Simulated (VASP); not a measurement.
MgO:

```
Mg O
1.0
     3.30085    0.00000    0.00000
    -1.65043    2.85862    0.00000
     0.00000    0.00000    5.02821
Mg O
2 2
Cartesian
  0.0000 1.9057 2.4703
  1.6504 0.9529 -0.0438
  1.6504 0.9529 1.9495
  0.0000 1.9057 4.4636
```

Base run:

| Property | Result |
| --- | --- |
| Program | VASP 6.6.1 |
| Functional | LDA |
| Potentials or basis | VASP PAW LDA potentials, release 64 (Mg_sv, O) |
| Cutoff | 600 eV |
| k mesh | 9 × 9 × 6 |
| Occupations | gaussian, width 0.02 eV |
| Spin | no spin polarisation |

Its results: band gap on the k mesh 3.39 eV, direct; pressure -4.3 GPa; largest force 0.020 eV/Å.

The run is repeated on the same cell with these changes: potentials or basis from VASP PAW LDA potentials, release 64 (Mg_sv, O) to VASP PAW LDA potentials, release 64 (Mg, O); cutoff from 600 eV to 520 eV; further incar settings from ALGO = Normal; EDIFF = 1e-06; NBANDS = 24 to ALGO = Normal; EDIFF = 1e-06; NBANDS = 16; valence electrons from 32 to 16. What comes out?

Band gap on the k mesh 3.38 eV, direct; pressure -5.7 GPa; largest force 0.036 eV/Å.

Caveats: the cutoff is under 1.25 times the usual one of these potentials, so pressure, stress and relaxed cells hold a basis-set (Pulay) error (some runs).

A k mesh can miss the band edges.

Checking the settings:

There is a fault in the input of one of the VASP runs behind these results (MgO, LDA, 9×9×6 mesh, Mg_sv). ENCUT = 600 eV leaves little margin over the default cutoff (ENMAX) of the Mg_sv potential. An incomplete basis shows most in the stress, where it acts as a false pressure (Pulay stress), and so also in a relaxed cell. The usual choice for stresses is about 1.3 times the largest ENMAX.

So the calculation was run again with this line in the INCAR, all else as before:

```
ENCUT = 650
```

|  | first run | second run |
| --- | --- | --- |
| pressure (GPa) | -4.34 | -4.65 |
| gap on the k mesh (eV) | 3.39 | 3.39 |
| largest force on an atom (eV/Å) | 0.020 | 0.018 |

With the change the pressure falls by 0.31 GPa. As far as this setting goes, the second run's values are the better ones. The other settings and the input cell are as before, and weren't tested.

Both runs used VASP 6.6.1, the later one in a build with local bug fixes that don't change this comparison. The second took 33 s on one core of an Intel Xeon 6975P-C, on a shared host.

The runs were started with `mpirun -np 1 vasp_std > vasp.out`.
